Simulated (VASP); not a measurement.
Si2Bi2Te:

```
Si Bi Te
1.0
    -3.34608    3.34608    3.44336
     3.34608   -3.34608    3.44336
     3.34608    3.34608   -3.44336
Si Bi Te
2 2 1
Cartesian
  0.0000 0.0000 5.5168
  0.0000 0.0000 1.3699
  0.0000 3.3461 0.0000
  3.3461 0.0000 0.0000
  0.0000 0.0000 3.4434
```

```yaml
Program: VASP 6.6.1
Task: relaxation of cell and atoms
Functional: PBE
Potentials_or_basis: VASP PAW PBE potentials, release 64 (Si, Bi_d, Te)
Cutoff: 600 eV
k_mesh: 4 × 4 × 4
Occupations: gaussian, width 0.1 eV
Spin: no spin polarisation
```

At the start: pressure 11.5 GPa; volume 30.84 Å³/atom.

Problem. How do energy, volume and symmetry change on relaxing?

Solution. Over 10 steps the energy falls by 1083.7 meV/atom and the volume is 30.13 Å³/atom (-2.3 %); space group I4/mmm (No. 139, to 0.05 Å).

Step by step:
```csv
step,energy change (eV),largest force (eV/Å),pressure (GPa),volume (Å³)
1,0.0000,10.4826,11.50,154.21
2,-4.1186,0.5201,-5.65,199.31
3,-4.7503,1.3184,-5.67,177.54
4,-4.7641,1.4237,-5.51,176.55
5,-4.7657,1.7559,-4.95,173.85
6,-4.7705,1.6846,-5.04,174.39
7,-5.4044,0.2726,-0.59,152.92
8,-5.4118,0.0112,0.09,150.78
9,-5.4178,0.0026,0.00,150.69
10,-5.4184,0.0029,-0.04,150.65
```

Final structure:
```xyz
5
Lattice="-3.0990 3.0990 3.9218 3.0990 -3.0990 3.9218 3.0990 3.0990 -3.9218" Properties=species:S:1:pos:R:3 pbc="T T T"
Si    0.0000    0.0000    6.7173
Si    0.0000    0.0000    1.1262
Bi    0.0000    3.0990    0.0000
Bi    3.0990    0.0000    0.0000
Te    0.0000    0.0000    3.9218
```

Time and hardware: the PBE cell relaxation behind this (5 atoms in its input) needed 6.5 min on one MPI rank of Intel Xeon Platinum 8259CL (Skylake/Cascade Lake). The command was `mpirun -np 1 vasp_std > vasp.out`. The host was shared, so the time is rough.

Refining the calculation:

The output of the VASP run above holds a warning:

```
Your highest band is occupied at some k-points! Unless you are
performing a calculation for an insulator or semiconductor, without
unoccupied bands, you have included TOO FEW BANDS!! Please increase
the parameter NBANDS in file INCAR to ensure that the highest band
is unoccupied at all k-points. It is always recommended to include
a few unoccupied bands to accelerate the convergence of
molecular-dynamics runs (even for insulators or semiconductors),
since the presence of unoccupied bands improves wavefunction
prediction and helps to suppress 'band-crossings'.
```

With 26 bands the highest one wasn't always empty. A run without an empty band can't tell whether further states should be occupied, and if they should, its results are off.

So the calculation was run again with this line in the INCAR, all else as before:

```
NBANDS = 37
```

The warning no longer appears.

|  | first run | second run |
| --- | --- | --- |
| relaxed volume per atom (Å³) | 30.13 | 30.13 |

Here the values hardly move, which could only be known by checking.

Both runs used VASP 6.6.1, the later one in a build with local bug fixes. The second took 8.8 min on one core of an Intel Xeon 6975P-C, on a shared host.
